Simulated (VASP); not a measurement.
# InSbO2 (P6_3/mmc) in VASP: single point with PBE

Aim: the single point of InSbO2 with PBE.

Everything below comes from runs of VASP 6.6.1. Logs are shortened: lines on timing, memory, paths and dates and some standing lists are left out, and cuts for length are marked.

## 1. The structure

Symmetry: P6_3/mmc, No. 194, hexagonal system. The conventional cell has a = 3.343 Å, b = 3.343 Å, c = 13.619 Å, α = 90.00°, β = 90.00°, γ = 120.00°. In (site symmetry -3m) has 6 O at 2.23 Å as nearest neighbours. Around Sb (site symmetry -6m2) lie 2 O at 2.29 Å. O (site symmetry 3m) has 3 In at 2.23 Å and 1 Sb at 2.29 Å as nearest neighbours.

The cell was built by a generator and needn't be a form met in nature.

## 2. Single point, PBE

File INCAR:

```
SYSTEM = InSbO2
PREC = Normal
ENCUT = 520
EDIFF = 1E-5
ISMEAR = 0
SIGMA = 0.15
LREAL = Auto
LASPH = .TRUE.
NELM = 80
ALGO = Fast
ISIF = 2
LWAVE = .FALSE.
LCHARG = .FALSE.
GGA = PE
```

File KPOINTS:

```
Automatic mesh
0
G
  8 8 2
  0 0 0
```

File POSCAR:

```
InSbO2
1.0
    3.3425470000      0.0000000000      0.0000000000
   -1.6712740000      2.8947310000      0.0000000000
    0.0000000000      0.0000000000     13.6190600000
In Sb O
2 2 4
Direct
    0.0000000000      0.0000000000      0.0000000000
    0.0000000000      0.0000000000      0.5000000000
    0.3333330000      0.6666670000      0.2500000000
    0.6666670000      0.3333330000      0.7500000000
    0.3333330000      0.6666670000      0.0818710000
    0.6666670000      0.3333330000      0.5818710000
    0.3333330000      0.6666670000      0.4181290000
    0.6666670000      0.3333330000      0.9181290000
```

Potentials or basis: VASP PAW PBE potentials, release 64 (In_d, Sb, O).

Command:

```sh
cat potpaw_PBE.64/In_d/POTCAR potpaw_PBE.64/Sb/POTCAR potpaw_PBE.64/O/POTCAR > POTCAR
mpirun -np 1 vasp_std > vasp.out
```

OUTCAR:

```text
SYSTEM = InSbO2
   PREC = Normal
   ENCUT = 520
   EDIFF = 1E-5
   ISMEAR = 0
   LREAL = Auto
   LASPH = .TRUE.
   NELM = 80
   ISIF = 2
   GGA = PE

 ion  position               nearest neighbor table
   1  0.000  0.000  0.000-   5 2.23   8 2.23   8 2.23   5 2.23   8 2.23   5 2.23
   2  0.000  0.000  0.500-   6 2.23   7 2.23   6 2.23   7 2.23   6 2.23   7 2.23
   3  0.333  0.667  0.250-   5 2.29   7 2.29
   4  0.667  0.333  0.750-   6 2.29   8 2.29
   5  0.333  0.667  0.082-   1 2.23   1 2.23   1 2.23   3 2.29
   6  0.667  0.333  0.582-   2 2.23   2 2.23   2 2.23   4 2.29
   7  0.333  0.667  0.418-   2 2.23   2 2.23   2 2.23   3 2.29
   8  0.667  0.333  0.918-   1 2.23   1 2.23   1 2.23   4 2.29

  LATTYP: Found a hexagonal cell.
 ALAT       =     3.3425470000
 C/A-ratio  =     4.0744557967

  Lattice vectors:

 A1 = (   3.3425470000,   0.0000000000,   0.0000000000)
 A2 = (  -1.6712740000,   2.8947310000,   0.0000000000)
 A3 = (   0.0000000000,   0.0000000000,  13.6190600000)

Analysis of symmetry for initial positions (statically):
=====================================================================
 Subroutine PRICEL returns:
 Original cell was already a primitive cell.

 Routine SETGRP: Setting up the symmetry group for a
 hexagonal supercell.

 Subroutine GETGRP returns: Found 24 space group operations
 (whereof 12 operations were pure point group operations)
 out of a pool of 24 trial point group operations.

The static configuration has the point symmetry D_3d.
 The point group associated with its full space group is D_6h.

Analysis of symmetry for dynamics (positions and initial velocities):
=====================================================================
 Subroutine PRICEL returns:
 Original cell was already a primitive cell.

 Routine SETGRP: Setting up the symmetry group for a
 hexagonal supercell.

 Subroutine GETGRP returns: Found 24 space group operations
 (whereof 12 operations were pure point group operations)
 out of a pool of 24 trial point group operations.

The dynamic configuration has the point symmetry D_3d.
 The point group associated with its full space group is D_6h.

[... 105 lines left out ...]
   EDIFF  = 0.1E-04   stopping-criterion for ELM
   LREAL  =      T    real-space projection
   EDIFFG = 0.1E-03   stopping-criterion for IOM
   NSW    =      0    number of steps for IOM
   IBRION =     -1    ionic relax: 0-MD 1-quasi-New 2-CG
   NFREE  =      0    steps in history (QN), initial steepest desc. (CG)
   ISIF   =      2    stress and relaxation
   ISYM   =      2    0-nonsym 1-usesym 2-fastsym
   POTIM  = 0.5000    time-step for ionic-motion
   TEBEG  =    0.0;   TEEND  =   0.0 temperature during run
   PSTRESS=    0.0 pullay stress
   NELECT =      60.0000    total number of electrons
   NUPDOWN=      -1.0000    fix difference up-down
   EMIN   =  10.00;   EMAX   =-10.00  energy-range for DOS
   EFERMI =   0.00;   METHOD = LEGACY
   ISMEAR =     0;   SIGMA  =   0.15  broadening in eV -4-tet -1-fermi 0-gaus
   EFERMI_NEDOS =   21; number of points for ismear=-14 and -15
   IALGO  =     68    algorithm
   IMIX   =      4    mixing-type and parameters
     AMIX     =   0.40;   BMIX     =  1.00
     AMIX_MAG =   1.60;   BMIX_MAG =  1.00
  volume/ion in A,a.u.               =      16.47       111.16
  Fermi-wavevector in a.u.,A,eV,Ry     =   1.259450  2.380016 21.581759  1.586215
  Thomas-Fermi vector in A             =   2.393009
   LORBIT       =      0    0 simple, 1 ext, 2 COOP (PROOUT), +10 PAW based schemes
   GGA     = PE    functional components
   LHFCALC =     F    Hartree Fock is set to
   AEXX    =    0.0000 exact exchange contribution
   IVDW    =     0    specifies the selected vdW correction
   LEPSILON=     F    determine dielectric tensor
   LRPA    =     F    only Hartree local field effects (RPA)
 non-spin polarized calculation
 RMM-DIIS sequential band-by-band and
 Gauss-broadening in eV      SIGMA  =   0.15
  energy-cutoff  :      520.00
  volume of cell :      131.77
 maximum number of plane-waves:      3578
   NGX = 13   NGY = 13   NGZ = 51

 number of electron      59.9999950 magnetization

 Free energy of the ion-electron system (eV)
  ---------------------------------------------------
  ext. energy  EPLUGINS =         0.00000000
  ---------------------------------------------------
  free energy    TOTEN  =       -42.77158886 eV

  energy without entropy =      -42.75554508  energy(sigma->0) =      -42.76356697

 E-fermi :   7.5915     XC(G=0): -10.4560

 val. band max:        7.5364697259   @ k =   0.2500   0.0000   0.5000
 cond. band min:       7.6166106154   @ k =   0.1250   0.0000   0.5000
 fundamental gap:      0.0801408894
 Fermi energy:         7.5915321489

 k-point     1 :       0.0000    0.0000    0.0000
  band No.  band energies     occupation
      1     -12.2170      2.00000
      2     -12.1857      2.00000
      3     -11.2678      2.00000
      4     -11.2120      2.00000
      5      -7.2878      2.00000
      6      -7.2878      2.00000
[... 769 lines left out ...]
     35      11.7556      0.00000
     36      11.7561      0.00000

------------------------ aborting loop because EDIFF is reached ----------------------------------------

  FORCE on cell =-STRESS in cart. coord.  units (eV):
  Direction    XX          YY          ZZ          XY          YZ          ZX
  --------------------------------------------------------------------------------------
  -------------------------------------------------------------------------------------
  Total        0.3007555      0.3007555      0.1643744     -0.0000001      0.0000000      0.0000000
  in kB        3.6567161      3.6567170      1.9985362     -0.0000006      0.0000000      0.0000000
  external PRESSURE =       3.1039898 kB  Pullay stress =       0.0000000 kB

 VOLUME and BASIS-vectors are now :
 -----------------------------------------------------------------------------
  energy-cutoff  :      520.00
  volume of cell :      131.77
      direct lattice vectors                 reciprocal lattice vectors
     3.342547000  0.000000000  0.000000000     0.299173056  0.172727673  0.000000000
    -1.671274000  2.894731000  0.000000000     0.000000000  0.345455243  0.000000000
     0.000000000  0.000000000 13.619060000     0.000000000  0.000000000  0.073426507

 POSITION                                       TOTAL-FORCE (eV/Angst)
 -----------------------------------------------------------------------------------
      0.00000      0.00000      0.00000         0.000000     -0.000000      0.000000
      0.00000      0.00000      6.80953         0.000000     -0.000000      0.000000
     -0.00000      1.92982      3.40476         0.000000     -0.000000      0.000000
      1.67128      0.96491     10.21429        -0.000000      0.000000      0.000000
     -0.00000      1.92982      1.11501         0.000000     -0.000000      0.059548
      1.67128      0.96491      7.92454        -0.000000      0.000000      0.059548
     -0.00000      1.92982      5.69452         0.000000     -0.000000     -0.059548
      1.67128      0.96491     12.50405        -0.000000      0.000000     -0.059548
 -----------------------------------------------------------------------------------
    total drift:                               -0.000000      0.000000      0.000000

  FREE ENERGIE OF THE ION-ELECTRON SYSTEM (eV)
  ---------------------------------------------------
  free  energy   TOTEN  =       -42.7715888589 eV

  energy  without entropy=      -42.7555450820  energy(sigma->0) =      -42.76356697
```

OSZICAR:

```text
N       E                     dE             d eps       ncg     rms          rms(c)
DAV:   1     0.714550342256E+03    0.71455E+03   -0.27063E+04  1440   0.189E+03
DAV:   2     0.742856286842E+02   -0.64026E+03   -0.62056E+03  1616   0.495E+02
DAV:   3    -0.425432937488E+02   -0.11683E+03   -0.11312E+03  1808   0.213E+02
DAV:   4    -0.496311420120E+02   -0.70878E+01   -0.70068E+01  1712   0.546E+01
DAV:   5    -0.499547992151E+02   -0.32366E+00   -0.32147E+00  2080   0.118E+01    0.176E+01
RMM:   6    -0.427637994719E+02    0.71910E+01   -0.36519E+01  1874   0.275E+01    0.740E+00
RMM:   7    -0.427657940768E+02   -0.19946E-02   -0.31586E+00  1817   0.123E+01    0.418E+00
RMM:   8    -0.427574300393E+02    0.83640E-02   -0.84674E-01  1853   0.503E+00    0.771E-01
RMM:   9    -0.427677824778E+02   -0.10352E-01   -0.24827E-01  2142   0.307E+00    0.688E-01
RMM:  10    -0.427731632698E+02   -0.53808E-02   -0.47692E-02  2094   0.121E+00    0.569E-01
RMM:  11    -0.427722929213E+02    0.87035E-03   -0.20862E-02  2026   0.919E-01    0.213E-01
RMM:  12    -0.427714842178E+02    0.80870E-03   -0.37950E-03  1889   0.567E-01    0.159E-01
RMM:  13    -0.427715813008E+02   -0.97083E-04   -0.14731E-03  2304   0.207E-01    0.997E-02
RMM:  14    -0.427715878235E+02   -0.65227E-05   -0.17681E-04  1892   0.757E-02    0.911E-02
RMM:  15    -0.427715888589E+02   -0.10354E-05   -0.35561E-05  1192   0.372E-02
   1 F= -.42771589E+02 E0= -.42763567E+02  d E =-.160438E-01
```

It took 64 s on 1 thread of AMD EPYC 7R13 (Zen 3), shared host; peak memory 0.18 GiB.

What came out:

| Item | Value |
| --- | --- |
| Free energy | -42.7716 eV |
| Pressure | 0.3 GPa |
| Largest force | 0.060 eV/Å |
| Band gap on the k mesh | none (metal or under the smearing width) |

Forces in eV/Å, atoms in the order of the input:
```
In   0.000  0.000  0.000
In   0.000  0.000  0.000
Sb   0.000  0.000  0.000
Sb   0.000  0.000  0.000
O    0.000  0.000  0.060
O    0.000  0.000  0.060
O    0.000  0.000 -0.060
O    0.000  0.000 -0.060
```

Stress tensor (GPa, compression positive):
```
0.37 0.00 0.00
0.00 0.37 0.00
0.00 0.00 0.20
```

Levels at points of the mesh, in eV from the Fermi level:
| k point | band 26 | band 27 | band 28 | band 29 | band 30 | band 31 | band 32 | band 33 | band 34 | band 35 |
| --- | --- | --- | --- | --- | --- | --- | --- | --- | --- | --- |
| (0.00, 0.00, 0.00) | -2.99 | -2.97 | -2.97 | -1.65 | 0.89 | 1.25 | 3.24 | 3.75 | 4.43 | 4.87 |
| (0.50, 0.00, 0.00) | -4.07 | -3.06 | -3.03 | -2.93 | -2.23 | 2.09 | 2.21 | 2.59 | 2.68 | 3.28 |
| (0.00, 0.00, 0.50) | -3.00 | -3.00 | -3.00 | -0.49 | -0.49 | 2.43 | 2.43 | 4.19 | 4.19 | 4.87 |
| (0.50, 0.00, 0.50) | -3.72 | -2.99 | -2.99 | -2.75 | -2.75 | 2.15 | 2.15 | 2.75 | 2.75 | 3.63 |

The «fundamental gap» in VASP's log is the distance between the sampled levels on either side of the Fermi energy, which even a metal has on a finite mesh.

Checking the settings:

The output of the VASP run above holds a warning:

```
You have a (more or less) 'small supercell' and for smaller cells
it is recommended to use the reciprocal-space projection scheme!
The real-space optimization is not efficient for small cells and it
is also less accurate ...
Therefore, set LREAL=.FALSE. in the INCAR file.
```

LREAL = Auto evaluates the projectors on a real-space grid. That approximation is meant to save time in large cells, and LREAL = .FALSE. avoids its error.

The run was repeated with this line in the INCAR, and nothing else changed:

```
LREAL = .FALSE.
```

The warning no longer appears.

|  | first run | second run |
| --- | --- | --- |
| energy per atom, σ → 0 (eV) | -5.3454 | -5.3449 |
| pressure (GPa) | 0.31 | 0.40 |
| largest force on an atom (eV/Å) | 0.060 | 0.068 |

Here the changes are small in absolute terms, which could only be known by checking.

Both runs used VASP 6.6.1, the later one in a build with local bug fixes. The second took 33 s on one core of an Intel Xeon 6975P-C, on a shared host.
